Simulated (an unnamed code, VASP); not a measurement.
# NaI in two plane-wave programs

Aim: how closely do two programs agree when they are given the same cell, functional and k mesh? The cell is taken from a series of runs on this material, whose earlier steps may have relaxed, scaled, displaced or heated it; both programs get it as it stands.

Program: the unnamed code. Level of theory: plane waves, with VASP 6.6.1 beside it; PBE. Results are calculated unless marked as measured.

## Step 1: The structure

The cell holds 4 atoms: 2 I and 2 Na. Its edges and angles: a = 4.505 Å, b = 4.505 Å, c = 30.270 Å, α = 90.0°, β = 90.0°, γ = 90.0°. Vacuum lies along c.

As a file:

```xyz
4
Lattice="3.1852 3.1852 0.0000 -3.1852 3.1852 0.0000 0.0000 0.0000 30.2700" Properties=species:S:1:pos:R:3
I     0.0000    3.1852    6.3449
I     0.0000    0.0000    9.8901
Na    0.0000    0.0000    6.6987
Na    0.0000    3.1852    9.5363
```

## Step 2: VASP: zone-centre phonons, PBE

Second derivatives magnify differences that forces hide, and they need a tight electronic threshold.

Lines of VASP's logs that name or quote its potential files are left out.

File INCAR:

```
SYSTEM = NaI
PREC = Accurate
ENCUT = 500
EDIFF = 1E-08
NELM = 120
ISMEAR = 0
SIGMA = 0.01
LREAL = .FALSE.
ALGO = Normal
GGA = PE
NBANDS = 20
LORBIT = 11
LWAVE = .FALSE.
LCHARG = .FALSE.
ISIF = 2
LDIPOL = .TRUE.
IDIPOL = 3
DIPOL = 0.5 0.5 0.268
LVHAR = .TRUE.
IBRION = 8
LASPH = .TRUE.
GGA_COMPAT = .FALSE.
EFERMI = MIDGAP
NELMDL = -8
KPAR = 2
```

File POSCAR:

```
NaI
1.0
    3.1852101154      3.1852101154      0.0000000000
   -3.1852101154      3.1852101154      0.0000000000
    0.0000000000      0.0000000000     30.2699722000
I Na
2 2
Direct
    0.5000000000      0.5000000000      0.2096104864
    0.0000000000      0.0000000000      0.3267296164
    0.0000000000      0.0000000000      0.2212997027
    0.5000000000      0.5000000000      0.3150404001
```

File KPOINTS:

```
Automatic mesh
0
Gamma
4 4 1
0 0 0
```

PAW data sets: I and Na_pv (PBE family, release 64).

Started as:

```sh
$ mpirun -np 2 vasp_std
```

Numbers of over 12 decimals in the logs are rounded to 6 here.

The log of the run:

```text
[banner, memory and clock lines left out]
running    2 mpi-ranks, on    1 nodes
 distrk:  each k-point on    1 cores,    2 groups
 distr:  one band on    1 cores,    1 groups

 POSCAR found type information on POSCAR I Na
 POSCAR found :  2 types and       4 ions
 LDA part: xc-table for (Slater+PW92), standard interpolation
 POSCAR, INCAR and KPOINTS ok, starting setup
 FFT: planning ... GRIDC
 FFT: planning ... GRID_SOFT
 FFT: planning ... GRID
 WAVECAR not read
 entering main loop
       N       E                     dE             d eps       ncg     rms          rms(c)
DAV:   1     0.183993899922E+03    0.18399E+03   -0.10483E+04   288   0.930E+02
DAV:   2     0.120010087920E+02   -0.17199E+03   -0.16800E+03   368   0.230E+02
DAV:   3    -0.987423018183E+01   -0.21875E+02   -0.21822E+02   280   0.727E+01
DAV:   4    -0.107989245749E+02   -0.92469E+00   -0.92415E+00   300   0.171E+01
DAV:   5    -0.108246303347E+02   -0.25706E-01   -0.25705E-01   356   0.307E+00
DAV:   6    -0.108249598428E+02   -0.32951E-03   -0.32951E-03   308   0.294E-01
DAV:   7    -0.108249655317E+02   -0.56889E-05   -0.56887E-05   364   0.444E-02
DAV:   8    -0.108249655839E+02   -0.52178E-07   -0.51303E-07   308   0.436E-03    0.246E+00
DAV:   9    -0.106223546355E+02    0.20261E+00   -0.28348E-01   292   0.238E+00    0.173E+00
DAV:  10    -0.105712044328E+02    0.51150E-01   -0.22252E-01   308   0.197E+00    0.999E-01
DAV:  11    -0.105745716903E+02   -0.33673E-02   -0.24529E-02   300   0.900E-01    0.286E-01
DAV:  12    -0.105755452187E+02   -0.97353E-03   -0.11257E-03   264   0.231E-01    0.103E-01
DAV:  13    -0.105757951335E+02   -0.24991E-03   -0.56743E-04   272   0.114E-01    0.564E-02
DAV:  14    -0.105757323584E+02    0.62775E-04   -0.86979E-04   288   0.109E-01    0.400E-02
[...]
DAV:  22    -0.105767821224E+02   -0.20937E-04   -0.94116E-07   196   0.195E-03    0.452E-04
DAV:  23    -0.105767847265E+02   -0.26040E-05   -0.21001E-08   272   0.610E-04    0.361E-04
DAV:  24    -0.105767876328E+02   -0.29064E-05   -0.43720E-08   212   0.588E-04    0.135E-04
DAV:  25    -0.105767878786E+02   -0.24578E-06    0.60597E-09   268   0.151E-04    0.116E-04
DAV:  26    -0.105767880135E+02   -0.13485E-06    0.70524E-09   212   0.897E-05    0.419E-05
DAV:  27    -0.105767880616E+02   -0.48130E-07    0.71973E-09   220   0.597E-05    0.121E-05
DAV:  28    -0.105767880737E+02   -0.12132E-07    0.74813E-09   192   0.353E-05    0.820E-06
DAV:  29    -0.105767880751E+02   -0.13692E-08    0.75262E-09   224   0.151E-05
   1 F= -.10576788E+02 E0= -.10576788E+02  d E =0.000000E+00
 Linear response reoptimize wavefunctions to high precision
DAV:   1    -0.105767880772E+02   -0.20759E-08    0.74788E-09   204   0.104E-05
DAV:   2    -0.105767880772E+02   -0.29104E-10    0.74597E-09   224   0.290E-06
DAV:   3    -0.105767880771E+02    0.77307E-10    0.74756E-09   168   0.143E-06
 Linear response DOF=           4
 Linear response progress:
  Degree of freedom:   1/  4
       N       E                     dE             d eps       ncg     rms          rms(c)
RMM:   1    -0.820886795576E-01   -0.82089E-01    0.77134E-02   564   0.900E-01
RMM:   2    -0.828160814303E-01   -0.72740E-03   -0.15483E-03   559   0.210E-01    0.433E-02
RMM:   3    -0.830604027419E-01   -0.24432E-03   -0.26316E-04   508   0.735E-02    0.256E-02
RMM:   4    -0.832482012623E-01   -0.18780E-03   -0.53297E-05   518   0.359E-02    0.112E-02
RMM:   5    -0.833459442974E-01   -0.97743E-04   -0.75267E-06   516   0.130E-02    0.545E-03
RMM:   6    -0.834025809536E-01   -0.56637E-04   -0.24329E-06   504   0.849E-03    0.200E-03
RMM:   7    -0.834005414563E-01    0.20395E-05   -0.14935E-07   547   0.268E-03    0.560E-04
RMM:   8    -0.833990259673E-01    0.15155E-05   -0.20351E-09   501   0.883E-04    0.283E-04
RMM:   9    -0.834004681063E-01   -0.14421E-05    0.78926E-08   529   0.377E-04    0.162E-04
RMM:  10    -0.834006058972E-01   -0.13779E-06    0.43272E-08   517   0.132E-04    0.451E-05
RMM:  11    -0.834005253177E-01    0.80579E-07   -0.20107E-08   563   0.451E-05    0.994E-06
RMM:  12    -0.834005240280E-01    0.12897E-08    0.58631E-08   539   0.175E-05    0.843E-06
 first order change of Fermi-energy   0.43524E-04
 force on displaced ion       1 direction 1 :  -1.206   0.000   0.000
 Linear response progress:
  Degree of freedom:   2/  4
       N       E                     dE             d eps       ncg     rms          rms(c)
RMM:   1    -0.125069619400E+00   -0.12507E+00   -0.55955E-02   666   0.220E+00
RMM:   2    -0.110169038498E+00    0.14901E-01   -0.10400E-01   454   0.127E+00    0.968E-02
RMM:   3    -0.104977860550E+00    0.51912E-02   -0.38862E-02   439   0.423E-01    0.346E-02
RMM:   4    -0.982332293624E-01    0.67446E-02    0.30269E-02   434   0.144E-01    0.118E-02
RMM:   5    -0.101144635049E+00   -0.29114E-02    0.22592E-03   431   0.721E-02    0.846E-03
RMM:   6    -0.100880837288E+00    0.26380E-03    0.62083E-03   426   0.492E-02    0.483E-03
RMM:   7    -0.102163932352E+00   -0.12831E-02   -0.55175E-03   432   0.281E-02    0.266E-03
RMM:   8    -0.101731754978E+00    0.43218E-03   -0.78881E-04   446   0.144E-02    0.110E-03
RMM:   9    -0.101967083170E+00   -0.23533E-03   -0.29072E-03   443   0.768E-03    0.525E-04
RMM:  10    -0.101787350115E+00    0.17973E-03   -0.10282E-03   428   0.472E-03    0.344E-04
RMM:  11    -0.101749548902E+00    0.37801E-04   -0.55369E-04   445   0.272E-03    0.242E-04
RMM:  12    -0.101710325187E+00    0.39224E-04   -0.15498E-04   456   0.122E-03    0.192E-04
RMM:  13    -0.101708523518E+00    0.18017E-05   -0.12950E-04   448   0.835E-04    0.682E-05
RMM:  14    -0.101701090289E+00    0.74332E-05   -0.51625E-05   448   0.465E-04    0.558E-05
[...]
RMM:  19    -0.101693376268E+00    0.38509E-07    0.29840E-08   476   0.194E-05    0.223E-06
RMM:  20    -0.101693352819E+00    0.23449E-07   -0.15903E-08   460   0.163E-05    0.226E-06
RMM:  21    -0.101693404958E+00   -0.52139E-07    0.19752E-09   454   0.112E-05    0.181E-06
RMM:  22    -0.101693442432E+00   -0.37475E-07    0.54923E-09   460   0.477E-06    0.103E-06
RMM:  23    -0.101693502880E+00   -0.60447E-07    0.38152E-10   451   0.474E-06    0.638E-07
RMM:  24    -0.101693521756E+00   -0.18877E-07   -0.55207E-09   346   0.217E-06    0.291E-07
RMM:  25    -0.101693539670E+00   -0.17913E-07    0.33720E-09   364   0.199E-06    0.323E-07
RMM:  26    -0.101693544756E+00   -0.50865E-08    0.94779E-11   254   0.102E-06    0.104E-07
 first order change of Fermi-energy   0.54074E+00
 force on displaced ion       1 direction 3 :   0.000  -0.000  -8.513
 Linear response progress:
  Degree of freedom:   3/  4
       N       E                     dE             d eps       ncg     rms          rms(c)
RMM:   1    -0.157355229716E+00   -0.15736E+00   -0.37216E-01   313   0.481E+00
RMM:   2    -0.160963941412E+00   -0.36087E-02   -0.23879E-02   423   0.902E-01    0.259E-02
RMM:   3    -0.161182131701E+00   -0.21819E-03   -0.16612E-03   480   0.235E-01    0.129E-02
RMM:   4    -0.161213114290E+00   -0.30983E-04   -0.82661E-05   493   0.600E-02    0.386E-03
RMM:   5    -0.161222104799E+00   -0.89905E-05   -0.54225E-06   549   0.165E-02    0.171E-03
RMM:   6    -0.161227000170E+00   -0.48954E-05   -0.42244E-07   492   0.446E-03    0.373E-04
RMM:   7    -0.161227607182E+00   -0.60701E-06   -0.71378E-08   577   0.198E-03    0.212E-04
RMM:   8    -0.161227422871E+00    0.18431E-06   -0.21948E-09   517   0.743E-04    0.384E-05
RMM:   9    -0.161227405583E+00    0.17288E-07   -0.25107E-08   616   0.278E-04    0.277E-05
RMM:  10    -0.161227357874E+00    0.47709E-07    0.20665E-08   556   0.129E-04    0.123E-05
RMM:  11    -0.161227347316E+00    0.10558E-07   -0.21319E-08   584   0.676E-05    0.685E-06
RMM:  12    -0.161227384721E+00   -0.37404E-07   -0.83472E-09   527   0.424E-05    0.106E-05
RMM:  13    -0.161227383602E+00    0.11184E-08    0.18421E-09   564   0.240E-05    0.658E-06
 first order change of Fermi-energy  -0.67609E-05
 force on displaced ion       3 direction 1 :  -0.985   0.000   0.000
 Linear response progress:
  Degree of freedom:   4/  4
       N       E                     dE             d eps       ncg     rms          rms(c)
RMM:   1    -0.176123436665E+00   -0.17612E+00   -0.43603E-01   323   0.477E+00
RMM:   2    -0.161976784885E+00    0.14147E-01   -0.24024E-02   451   0.140E+00    0.104E-01
RMM:   3    -0.162357859769E+00   -0.38107E-03   -0.17824E-03   459   0.396E-01    0.350E-02
RMM:   4    -0.162239121939E+00    0.11874E-03   -0.69487E-04   467   0.140E-01    0.205E-02
RMM:   5    -0.162185182848E+00    0.53939E-04   -0.79171E-05   506   0.477E-02    0.170E-02
RMM:   6    -0.162098944718E+00    0.86238E-04   -0.75221E-05   476   0.400E-02    0.611E-03
RMM:   7    -0.162096179890E+00    0.27648E-05   -0.22629E-05   477   0.163E-02    0.428E-03
RMM:   8    -0.162089479842E+00    0.67000E-05   -0.38925E-06   476   0.922E-03    0.127E-03
RMM:   9    -0.162090065909E+00   -0.58607E-06   -0.76059E-07   495   0.318E-03    0.114E-03
RMM:  10    -0.162091384908E+00   -0.13190E-05   -0.66969E-07   433   0.254E-03    0.615E-04
RMM:  11    -0.162093007044E+00   -0.16221E-05   -0.53494E-07   448   0.167E-03    0.531E-04
RMM:  12    -0.162094217491E+00   -0.12104E-05   -0.38107E-07   431   0.152E-03    0.393E-04
RMM:  13    -0.162095131684E+00   -0.91419E-06   -0.10906E-07   455   0.106E-03    0.189E-04
RMM:  14    -0.162095123175E+00    0.85091E-08   -0.23526E-08   506   0.491E-04    0.660E-05
 first order change of Fermi-energy  -0.22894E+00
 force on displaced ion       3 direction 3 :  -0.000  -0.000   5.765
 Linear response finished
```

Hardware: 2 MPI ranks of Intel Xeon Platinum 8559C (Emerald Rapids), shared host.

OUTCAR, selected parts (step 2):

```text
ion  position               nearest neighbor table
   1  0.500  0.500  0.210-
   2  0.000  0.000  0.327-
   3  0.000  0.000  0.221-
   4  0.500  0.500  0.315-

  LATTYP: Found a simple tetragonal cell.
 ALAT       =     4.5045673442
 C/A-ratio  =     6.7198400838

 Subroutine GETGRP returns: Found 16 space group operations
 (whereof  8 operations were pure point group operations)

The static configuration has the point symmetry C_4v.
 The point group associated with its full space group is D_4h.

 Found      6 irreducible k-points:

   k-points           NKPTS =      6   k-points in BZ     NKDIM =      6   number of bands    NBANDS=     20

   dimension x,y,z NGX =    36 NGY =   36 NGZ =  224
   dimension x,y,z NGXF=    72 NGYF=   72 NGZF=  448

   ENCUT  =  500.0 eV  36.75 Ry    6.06 a.u.   8.21  8.21 55.19*2*pi/ulx,y,z

   NELECT =      28.0000    total number of electrons

 k-points in reciprocal lattice and weights: Automatic mesh
   0.00000000  0.00000000  0.00000000       0.062
   0.25000000  0.00000000  0.00000000       0.250
   0.50000000  0.00000000  0.00000000       0.125
   0.25000000  0.25000000  0.00000000       0.250
   0.50000000  0.25000000  0.00000000       0.250
   0.50000000  0.50000000  0.00000000       0.062

 dipolmoment           0.000000      0.000000     -0.000000 electrons x Angstroem

 average (electrostatic) potential at core
       1 -98.5189       2 -98.5189       3 -52.9000       4 -52.9000

  Total        0.0033542      0.0033542     -0.0028174      0.0000000      0.0000000     -0.0000000
  in kB        0.0087494      0.0087494     -0.0073492      0.0000000      0.0000000     -0.0000000
  external PRESSURE =       0.0033832 kB  Pullay stress =       0.0000000 kB

  energy-cutoff  :      500.00
  volume of cell :      614.21
      direct lattice vectors                 reciprocal lattice vectors
     3.185210115  3.185210115  0.000000000     0.156975516  0.156975516  0.000000000
    -3.185210115  3.185210115  0.000000000    -0.156975516  0.156975516  0.000000000
     0.000000000  0.000000000 30.269972200     0.000000000  0.000000000  0.033036040

 POSITION                                       TOTAL-FORCE (eV/Angst)
 -----------------------------------------------------------------------------------
      0.00000      3.18521      6.34490        -0.000000     -0.000000     -0.001929
      0.00000      0.00000      9.89010         0.000000      0.000000      0.001929
      0.00000      0.00000      6.69874         0.000000      0.000000     -0.001858
      0.00000      3.18521      9.53626         0.000000      0.000000      0.001858
 -----------------------------------------------------------------------------------
    total drift:                               -0.000000      0.000000     -0.000017

 Eigenvectors and eigenvalues of the dynamical matrix
 ----------------------------------------------------

   1 f  =    5.474837 THz    34.399418 2PiTHz  182.620920 cm-1    22.642098 meV
             X         Y         Z           dx          dy          dz
      0.000000  3.185210  6.344904     0.000000   -0.000000   -0.706519
      0.000000  0.000000  9.890096     0.000000   -0.000000   -0.706519
      0.000000  0.000000  6.698736     0.000000    0.000000    0.028834
      0.000000  3.185210  9.536264    -0.000000   -0.000000    0.028834

   2 f  =    3.543130 THz    22.262140 2PiTHz  118.186080 cm-1    14.653200 meV
             X         Y         Z           dx          dy          dz
      0.000000  3.185210  6.344904    -0.000623   -0.280112   -0.000000
      0.000000  0.000000  9.890096     0.000623    0.280112    0.000000
      0.000000  0.000000  6.698736     0.001445    0.649257   -0.000000
      0.000000  3.185210  9.536264    -0.001445   -0.649257    0.000000

   3 f  =    3.543130 THz    22.262140 2PiTHz  118.186080 cm-1    14.653200 meV
             X         Y         Z           dx          dy          dz
      0.000000  3.185210  6.344904    -0.280112    0.000623   -0.000000
      0.000000  0.000000  9.890096     0.280112   -0.000623    0.000000
      0.000000  0.000000  6.698736     0.649257   -0.001445    0.000000
      0.000000  3.185210  9.536264    -0.649257    0.001445   -0.000000

   4 f  =    3.493121 THz    21.947928 2PiTHz  116.517980 cm-1    14.446382 meV
             X         Y         Z           dx          dy          dz
      0.000000  3.185210  6.344904    -0.004064    0.284297   -0.000000
      0.000000  0.000000  9.890096    -0.004064    0.284297    0.000000
      0.000000  0.000000  6.698736     0.009253   -0.647359   -0.000000
      0.000000  3.185210  9.536264     0.009253   -0.647359    0.000000

   5 f  =    3.493121 THz    21.947928 2PiTHz  116.517980 cm-1    14.446382 meV
             X         Y         Z           dx          dy          dz
      0.000000  3.185210  6.344904     0.284297    0.004064   -0.000000
      0.000000  0.000000  9.890096     0.284297    0.004064    0.000000
      0.000000  0.000000  6.698736    -0.647359   -0.009253   -0.000000
      0.000000  3.185210  9.536264    -0.647359   -0.009253    0.000000

   6 f  =    3.231359 THz    20.303227 2PiTHz  107.786531 cm-1    13.363821 meV
             X         Y         Z           dx          dy          dz
      0.000000  3.185210  6.344904     0.000000   -0.000000   -0.132651
      0.000000  0.000000  9.890096     0.000000   -0.000000    0.132651
      0.000000  0.000000  6.698736    -0.000000    0.000000   -0.694553
      0.000000  3.185210  9.536264    -0.000000    0.000000    0.694553

   7 f  =    1.678961 THz    10.549226 2PiTHz   56.004127 cm-1     6.943624 meV
             X         Y         Z           dx          dy          dz
      0.000000  3.185210  6.344904    -0.000000    0.000000    0.694553
      0.000000  0.000000  9.890096     0.000000   -0.000000   -0.694553
      0.000000  0.000000  6.698736    -0.000000    0.000000   -0.132651
      0.000000  3.185210  9.536264    -0.000000   -0.000000    0.132651

   8 f  =    0.913837 THz     5.741808 2PiTHz   30.482327 cm-1     3.779325 meV
             X         Y         Z           dx          dy          dz
      0.000000  3.185210  6.344904    -0.243270    0.601961   -0.000000
      0.000000  0.000000  9.890096     0.243270   -0.601961    0.000000
      0.000000  0.000000  6.698736    -0.104955    0.259706    0.000000
      0.000000  3.185210  9.536264     0.104955   -0.259706   -0.000000

   9 f  =    0.913837 THz     5.741808 2PiTHz   30.482327 cm-1     3.779325 meV
             X         Y         Z           dx          dy          dz
      0.000000  3.185210  6.344904    -0.601961   -0.243270    0.000000
      0.000000  0.000000  9.890096     0.601961    0.243270   -0.000000
      0.000000  0.000000  6.698736    -0.259706   -0.104955   -0.000000
      0.000000  3.185210  9.536264     0.259706    0.104955    0.000000

  10 f/i=    0.039831 THz     0.250267 2PiTHz    1.328627 cm-1     0.164729 meV
             X         Y         Z           dx          dy          dz
      0.000000  3.185210  6.344904     0.205398    0.613979    0.000000
      0.000000  0.000000  9.890096     0.205398    0.613979   -0.000000
      0.000000  0.000000  6.698736     0.090203    0.269638   -0.000000
      0.000000  3.185210  9.536264     0.090203    0.269638    0.000000

  11 f/i=    0.039831 THz     0.250267 2PiTHz    1.328627 cm-1     0.164729 meV
             X         Y         Z           dx          dy          dz
      0.000000  3.185210  6.344904    -0.613979    0.205398    0.000000
      0.000000  0.000000  9.890096    -0.613979    0.205398   -0.000000
      0.000000  0.000000  6.698736    -0.269638    0.090203   -0.000000
      0.000000  3.185210  9.536264    -0.269638    0.090203    0.000000

  12 f/i=   11.533587 THz    72.467663 2PiTHz  384.719045 cm-1    47.699061 meV
             X         Y         Z           dx          dy          dz
      0.000000  3.185210  6.344904     0.000000   -0.000000    0.028834
      0.000000  0.000000  9.890096     0.000000   -0.000000    0.028834
      0.000000  0.000000  6.698736     0.000000   -0.000000    0.706519
      0.000000  3.185210  9.536264     0.000000   -0.000000    0.706519

 ELASTIC MODULI CONTR FROM IONIC RELAXATION (kBar)
 Direction    XX          YY          ZZ          XY          YZ          ZX
 --------------------------------------------------------------------------------
 XX          -2.3710     -2.3710     -4.5328      0.0000     -0.0000     -0.0000
 YY          -2.3710     -2.3710     -4.5328      0.0000     -0.0000     -0.0000
 ZZ          -4.5328     -4.5328    -34.9560      0.0000      0.0000     -0.0000
 XY           0.0000      0.0000      0.0000      0.0000      0.0000      0.0000
 YZ          -0.0000     -0.0000      0.0000      0.0000    -10.3576      0.0000
 ZX          -0.0000     -0.0000     -0.0000      0.0000      0.0000     -9.2942
 --------------------------------------------------------------------------------

 vacuum level on the upper side and lower side of the slab         1.530         1.530
```

The gap is read on the k-mesh alone, so it is an upper bound where the band edges lie off the mesh.

## Rerun: the dipole correction in a response run

The input of VASP's phonon run in step 2 combines linear response (IBRION = 8) with the dipole correction (LDIPOL). VASP doesn't warn of that, but in this version the combination can spoil the modes that move atoms along the normal. The modes show it: a free slab can be moved in any direction at no cost, so three of them must be zero, yet only two lie within 10 cm⁻¹ of zero.

The rerun leaves the dipole correction out. Changes to INCAR:

```diff
-LDIPOL = .TRUE.
-IDIPOL = 3
-DIPOL = 0.5 0.5 0.268
-LVHAR = .TRUE.
```

The runs side by side:

| run | LDIPOL |
| --- | --- |
| first run | on |
| rerun | off |
| finite displacements | on |

The modes in cm⁻¹, with imaginary ones negative and each column sorted, so that a row need not be the same vibration throughout:

| no. | first run | rerun | finite displacements |
| --- | --- | --- | --- |
| 1 | -384.7 | -1.3 | -0.7 |
| 2 | -1.3 | -1.3 | -0.7 |
| 3 | -1.3 | -0.3 | -0.3 |
| 4 | 30.5 | 30.5 | 31.5 |
| 5 | 30.5 | 30.5 | 31.5 |
| 6 | 56.0 | 56.0 | 56.0 |
| 7 | 107.8 | 107.8 | 107.8 |
| 8 | 116.5 | 116.5 | 117.8 |
| 9 | 116.5 | 116.5 | 117.8 |
| 10 | 118.2 | 118.2 | 120.3 |
| 11 | 118.2 | 118.2 | 120.3 |
| 12 | 182.6 | 139.5 | 143.2 |

Finite displacements (IBRION = 6) are an independent check, and do work with the dipole correction. Row by row, the rerun and that check differ by at most 3.8 cm⁻¹. Differences are taken before rounding. The first run was on 2 MPI ranks of Intel Xeon Platinum 8559C (Emerald Rapids), shared host. The new runs used another build of VASP 6.6.1, on 4 MPI ranks of AMD EPYC (Zen 4) in a virtual machine, shared host.

Row by row, the first run and the rerun differ most at no. 1 (-384.7 against -1.3 cm⁻¹) and no. 12 (182.6 against 139.5 cm⁻¹). The new values replace the first ones. The other numbers above are still those of the first settings.

(Part 1 of 2 ends here.)

[Lines on the potential files, build, host, timing and source positions are cut from VASP's logs without a mark.]

[Logs are printed without paths, hosts, clocks, repeated set-up lines and the standing remarks that a program may print on its own settings, such as how far it seeks lower states.]

[Hosts, paths, dates, database ids (printed as entryN), source tags and the programs' standing remarks are cut or masked in the printed files.]

[VASP runs that did not converge can be left out without a line of their own.]
